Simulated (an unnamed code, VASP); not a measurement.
# SnTe2 in two plane-wave programs, part 2 of 2

One calculation is typed for both programs; each brings its own data sets. How far apart do they land? The cell is taken from a series of runs on this material, whose earlier steps may have relaxed, scaled, displaced or heated it; both programs get it as it stands.

VASP 6.6.1 and the unnamed code.

So far: The structure; VASP: zone-centre phonons, PBE.

## (3) the unnamed code: zone-centre phonons, PBE

Level of this step: the unnamed code beside VASP: Kohn-Sham DFT, plane waves, PBE (unnamed code).

The unnamed code runs on its PAW soft_1 files.

The same cell, functional, mesh and smearing now go to the unnamed code, which takes its cutoff from its data sets.

Input file input.yaml:

```yaml
crystal:
  lattice:
    - [3.9162479202, 0.0, 0.0]
    - [-1.9581239601, 3.3915701864, 0.0]
    - [0.0, 0.0, 32.41096548]
  atoms:
    - { symbol: Sn, position: [0.3333333333, 0.6666666667, 0.3085375537] }
    - { symbol: Te, position: [0.6666666667, 0.3333333333, 0.3724470695] }
    - { symbol: Te, position: [0.6666666667, 0.3333333333, 0.2446280379] }
  periodic: [true, true, false]
kpoints:
  mp_grid: { grid: [12, 12, 1] }
hamiltonian:
  xc: pbe
  pseudopotentials: { kind: paw, paw: { folder: soft_1 } }
scf:
  occupations: { method: methfessel_paxton, width: 0.2 }
output:
  eigenvalues: true
phonons:
  method: dfpt
```

The run is started by

```
dft run input.yaml --threads 4 --pin off --max-ram 16384MiB --backend cpu --events-out ev --progress --plain --runs-dir out
```

Numbers of over 12 decimals in the logs are rounded to 6 here.

The log of the run:

```text
Warning: crystal.symmetry: narrowed to the stabiliser of the run's FFT grids — unitary ops 12 → 6. A phonons.method: dfpt run fills in the rows of the dynamical matrix that it does not solve by its symmetry operations, which is exact only for operations that map its FFT grids onto themselves: filled in by any other, the frequencies could depend on the order in which like atoms are typed, or, by more than the grids' own error, on where the crystal sits among the grids' points. Excluded: 6 operations. The run can therefore solve more perturbations, solve them on more k-points, or both, and cost more. [rest of the remark cut]
Engine: dft, aarch64-unknown-linux-gnu
Pseudopotentials: kind: paw
Pseudopotential: Sn, paw, valence charge 14, recommended cutoff 420 eV (normal), soft_1/Sn.paw
Pseudopotential: Te, paw, valence charge 16, recommended cutoff 420 eV (normal), soft_1/Te.paw
Functional definition: PBE
  parameter kappa = 0.804
  parameter beta = 0.066725
  exchange = pbe_x(kappa = kappa, mu = beta*pi^2/3)
  correlation = pbe_c(beta = beta)
Crystal: 3 atoms, lattice volume = 430.490 Å³
Basis set: ecut = 420 eV, 8497 PW (Γ), exchange–correlation on 54×54×450 points (8 copies of the dense FFT grid, shifted against one another)
Bands: 28, of which v1, the nominal top of the filled ones, is band 23 counted from 1 (22 counted from 0)
Symmetry: 12 space group operations
k-points: 43 of 144 (irreducible under 2 space group operations, time reversal used)
Non-local potential: Sn, projectors of the file, l = 0: 2, l = 1: 2, l = 2: 2, l = 3: 1
Non-local potential: Te, projectors of the file, l = 0: 2, l = 1: 2, l = 2: 2, l = 3: 1
PAW form: soft (Blöchl's): semilocal exchange-correlation on the pseudo side does not see the compensation charge
PAW one-centre angular grid: Sn, 590 points (default); XC on 64 Gauss nodes
PAW one-centre angular grid: Te, 590 points (default); XC on 64 Gauss nodes
Initial density: superposition of atomic densities (neutral atoms: chi_scale 0, normalization atom)
Initial wavefunctions: pseudopotential atomic-orbital guess
Functional: x = pbe(κ = 0.804, μ = 0.219515), c = pbe(β = 0.066725)
iter 1 solved again at ethr=5.76e-4 eV; its pass at ethr=3.10e-3 eV (dr2=2.65e-1 eV) is discarded
SCF iter   1: F=—  HF=-19984.104953 eV  |F-HF|=—  |Δ(HF+E_count)|=         —  Δρ=6.60e-3  dr2=2.66e-1  ethr=5.76e-4  ⟨swp⟩=2.0  Hψ=10195  notcnv=0
preconditioner: auto → LDOS  [metal: Δε(μ)=0.050 eV  Ē_g=8.016 eV  σ=0.200 eV  W_gap=0.21  n_scr=36 (ndim 8)  ℏωp=7.2 eV  f_vac=0.740  D(μ)=3.07/eV (n_scr^D=10)  β→1.0]
SCF iter   2: F=—  HF=-19984.048703 eV  |F-HF|=—  |Δ(HF+E_count)|=   5.62e-2  S|Δr|=    0.00e0  Δρ=2.47e-3  dr2=4.47e-2  ethr=5.76e-4  ⟨swp⟩=3.9  Hψ=2591  notcnv=0
SCF iter   3: F=—  HF=-19984.051751 eV  |F-HF|=—  |Δ(HF+E_count)|=   3.05e-3  S|Δr|=    0.00e0  Δρ=1.36e-3  dr2=1.25e-2  ethr=9.71e-5  ⟨swp⟩=3.0  Hψ=2636  notcnv=0
SCF iter   4: F=—  HF=-19984.047192 eV  |F-HF|=—  |Δ(HF+E_count)|=   4.56e-3  S|Δr|=    0.00e0  Δρ=3.30e-4  dr2=8.76e-4  ethr=2.73e-5  ⟨swp⟩=2.8  Hψ=2534  notcnv=0  defer=3
SCF iter   5: F=—  HF=-19984.047039 eV  |F-HF|=—  |Δ(HF+E_count)|=   1.53e-4  S|Δr|=    0.00e0  Δρ=5.94e-5  dr2=1.58e-5  ethr=1.90e-6  ⟨swp⟩=4.0  Hψ=2806  notcnv=0  defer=3
SCF iter   6: F=—  HF=-19984.047048 eV  |F-HF|=—  |Δ(HF+E_count)|=   8.39e-6  S|Δr|=    0.00e0  Δρ=1.52e-5  dr2=2.07e-6  ethr=3.44e-8  ⟨swp⟩=2.9  Hψ=1969  notcnv=0  defer=3
SCF iter   7: F=—  HF=-19984.047039 eV  |F-HF|=—  |Δ(HF+E_count)|=   8.74e-6  S|Δr|=    0.00e0  Δρ=3.84e-6  dr2=5.60e-8  ethr=4.51e-9  ⟨swp⟩=3.0  Hψ=2089  notcnv=0  defer=3
SCF iter   8: F=—  HF=-19984.047039 eV  |F-HF|=—  |Δ(HF+E_count)|=   1.40e-7  S|Δr|=    0.00e0  Δρ=9.57e-7  dr2=4.15e-9  ethr=1.22e-10  ⟨swp⟩=3.0  Hψ=2599  notcnv=0  defer=3
SCF iter   9: F=—  HF=-19984.047039 eV  |F-HF|=—  |Δ(HF+E_count)|=   8.72e-9  S|Δr|=    0.00e0  Δρ=3.26e-7  dr2=6.64e-10  ethr=9.02e-12  ⟨swp⟩=3.2  Hψ=2584  notcnv=0  defer=3
SCF iter  10: F=—  HF=-19984.047039 eV  |F-HF|=—  |Δ(HF+E_count)|=   1.90e-9  S|Δr|=    0.00e0  Δρ=9.60e-8  dr2=3.85e-11  ethr=1.44e-12  ⟨swp⟩=3.1  Hψ=2499  notcnv=0  defer=3
SCF iter  11: F=-19984.047039 eV  HF=-19984.047039 eV  |F-HF|=8.73e-11  |Δ(HF+E_count)|=  6.29e-10  S|Δr|=    0.00e0  Δρ=1.70e-8  dr2=1.99e-12  ethr=1.00e-12  ⟨swp⟩=15.5  Hψ=8736  notcnv=0
SCF 1 converged in 11 iterations: F = -19984.047039 eV  dr2 = 1.99e-12
  greatest PAW one-centre occupation: 0.998 electrons in one spin orbital (limit 2), on the Te atom at site 2 (counted from 0), in its partial waves of l = 2
DFPT response loops at Γ: preconditioner auto → none (partly filled bands, converged f_vac=0.743); β = 0.50; Broyden in place of MSR1
SCF converged after 11 iterations
Stability not checked: this state was not tested for a lower state beside it, because cold or Methfessel-Paxton smearing, or corrected tetrahedra, fill the levels in a way that the test cannot read (fill_not_monotonic; see scf.lower_state_search)
Free energy (F): -19984.047039 eV
Harris-Foulkes:  -19984.047039 eV  (|F-HF|=8.73e-11)
Internal energy: -19984.044040 eV  (E = F + TS)
E sigma→0 (E₀):  -19984.046289 eV
Entropy (-TS):   -0.002999 eV (-1.000 meV/atom)
Fermi energy:    -5.251934 eV
--- Per-component energies (eV) ---
  E_band       = -1253.275195
  E_kinetic    = 508.718458
  E_local      = -91270.675593  (includes V_loc(G=0)·N_el)
  E_nonlocal   = 275.249159
  E_hartree    = 45313.190001
  E_xc         = -368.962665
  E_vxc        = -281.444068  (∫ρ·V_xc dr)
  E_paw        = -13709.601008  (= ΣΔE_a)
  E_vpaw       = -1111.503796  (= ΣTr[D̂ρ^β])
  E_aug_tail   = 0.000464  (compensation charges beyond the density's cutoff)
  E_ewald      = 39268.037145
  E_smearing   = -0.002999  (= −TS)
  E_closure    = 0.000000  (closes the sum)
  Σ components = -19984.047039   (vs F -19984.047039, Δ=0.00e0)
--- Band table (eV; the first three rows and the last of 43) ---
  k-point 0: bands = [... 19 lower, -4.9156, -4.9156, -4.4869, -4.3296, -4.3296, -1.3980 (-1.3980°), -1.3980 (-1.3980°), -1.3366, ... 1 higher]
  k-point 1: bands = [... 19 lower, -5.7338, -5.0775, -4.8514, -4.4169, -4.0668, -1.7373 (-1.7373°), -1.2835 (-1.2835°), -1.0237, ... 1 higher]
  k-point 2: bands = [... 19 lower, -6.8664, -5.8486, -5.4526, -4.6382, -4.0139, -2.2737, -1.1001 (-1.1001°), -0.6749, ... 1 higher]
  k-point 42: bands = [... 19 lower, -8.3148, -8.1857, -6.7599, -5.8682, -5.1367, -3.2075, -1.0704, -1.0115, ... 1 higher]
  ° read free of the cell's end (the report's vacuum.weakly_bound_levels)
--- Phonons (Γ-DFPT): 6 representative perturbations + reference, on 43 of 144 k-points (Σ response iterations 23) ---
  ASR residual: 3.063e-4 → 0.000e0 eV/Å²; symmetrization residual: 7.581e-5 eV/Å²
  The last average, over the group as it would stand without the narrowing to the FFT grids, took up to 3.682e-5 eV/Å² of the zone centre's force constants
  ASR residual per site (eV/Å²): 3.06e-4 5.62e-5 3.01e-5
  Γ frequencies (cm⁻¹): 0.00 0.00 0.00 42.60 42.60 88.97 88.97 90.58 94.17
  non-analytic LO–TO correction: not included (Born effective charges unavailable; polar crystals: no LO–TO splitting at Γ)
```

Wall time 1.8 min (4 threads of Arm Neoverse V1, shared host); peak memory 2 GiB.

The column dr2 measures how far the density is from self-consistency, as an energy; F and HF (Harris–Foulkes) agree once it is small.

## (4) Comparison

Known differences besides the potentials themselves: the unnamed code cuts the interaction across the vacuum, VASP repeats the sheet with a dipole correction (LDIPOL); the data sets hold 46 valence electrons in the unnamed code (on its PAW soft_1 files) and 26 in VASP; the cutoff is 420 eV in the unnamed code and 500 eV in VASP. Total energies have different zeros and are not compared.

The two programs side by side:

```tsv
quantity	unnamed code	VASP	difference
frequency 1 of the sorted lists (cm⁻¹)	0.0	-63.5	+63.5
```

That frequency is where the two lists differ most. Here are all the zone-centre modes by rising frequency (cm⁻¹; imaginary ones negative). Three are rigid translations and should lie at zero:

```tsv
program	modes
unnamed code	0.0, 0.0, 0.0, 42.6, 42.6, 89.0, 89.0, 90.6, 94.2
VASP	-63.5, -0.6, -0.6, 43.4, 43.4, 88.3, 90.2, 90.2, 91.0
```

Not compared: the zone-centre modes one by one (VASP has an acoustic mode far from zero). Where the cell holds vacuum, a pressure given here is an average over it and none of the material.

## (5) What came out

```
difference in frequency 1 of the sorted lists (zone-centre phonons, PBE) : 64 cm⁻¹
```

The difference in frequency 1 of the sorted lists is 64 cm⁻¹ (zone-centre phonons, PBE). The data sets hold unlike numbers of valence electrons (46 in the unnamed code and 26 in VASP), so part of the differences may come from the potentials. What causes the difference of the zone-centre phonons, PBE pair stays open here. 1 further pair of this series is not shown here. How closely two codes agree says nothing of how well the functional describes the real material.

## Rerun: the dipole correction in a response run

The input and log of the run discussed here aren't shown above.

The input of VASP's phonon run of SnTe2 at PBE with ENCUT = 500 combines linear response (IBRION = 8) with the dipole correction (LDIPOL). VASP doesn't warn of that, but in this version the combination can spoil the modes that move atoms along the normal. The modes show it: a free slab can be moved in any direction at no cost, so three of them must be zero, yet only two lie within 10 cm⁻¹ of zero.

The rerun leaves the dipole correction out. Changes to INCAR:

```diff
-LDIPOL = .TRUE.
-IDIPOL = 3
-DIPOL = 0.5 0.5 0.309
-LVHAR = .TRUE.
-KPAR = 2
+KPAR = 8
```

KPAR shares the k points among the ranks. Before and after:

| run | LDIPOL |
| --- | --- |
| first run | on |
| rerun | off |
| finite displacements | on |

The modes in cm⁻¹, with imaginary ones negative and each column sorted, so that a row need not be the same vibration throughout:

| no. | first run | rerun | finite displacements | unnamed code, unchanged |
| --- | --- | --- | --- | --- |
| 1 | -63.5 | -0.7 | -0.5 | 0.0 |
| 2 | -0.6 | -0.7 | -0.5 | 0.0 |
| 3 | -0.6 | -0.3 | -0.3 | 0.0 |
| 4 | 43.4 | 43.2 | 42.5 | 42.6 |
| 5 | 43.4 | 43.2 | 42.5 | 42.6 |
| 6 | 88.3 | 90.1 | 89.8 | 89.0 |
| 7 | 90.2 | 90.1 | 89.8 | 89.0 |
| 8 | 90.2 | 91.0 | 90.8 | 90.6 |
| 9 | 91.0 | 95.4 | 95.5 | 94.2 |

Finite displacements (IBRION = 6) are an independent check, and do work with the dipole correction. Row by row, the rerun and that check differ by at most 0.8 cm⁻¹. The first run was on 2 MPI ranks of Intel Xeon Platinum 8488C (Sapphire Rapids), shared host. The new runs used another build of VASP 6.6.1, on 8 MPI ranks of AMD EPYC (Zen 3) in a virtual machine, shared host.

Row by row, the first run and the rerun differ most at no. 1 (-63.5 against -0.7 cm⁻¹). Row by row, the rerun and the unnamed code differ by at most 1.3 cm⁻¹. These values supersede the first ones. Other numbers and conclusions above still rest on the first settings, and may be off too.

[Lines on the potential files, build, host, timing and source positions are cut from VASP's logs without a mark.]

[Logs are printed without paths, hosts, clocks, repeated set-up lines and the standing remarks that a program may print on its own settings, such as how far it seeks lower states.]

[Hosts, paths, dates, database ids (printed as entryN), source tags and the programs' standing remarks are cut or masked in the printed files.]

[VASP runs that did not converge can be left out without a line of their own.]
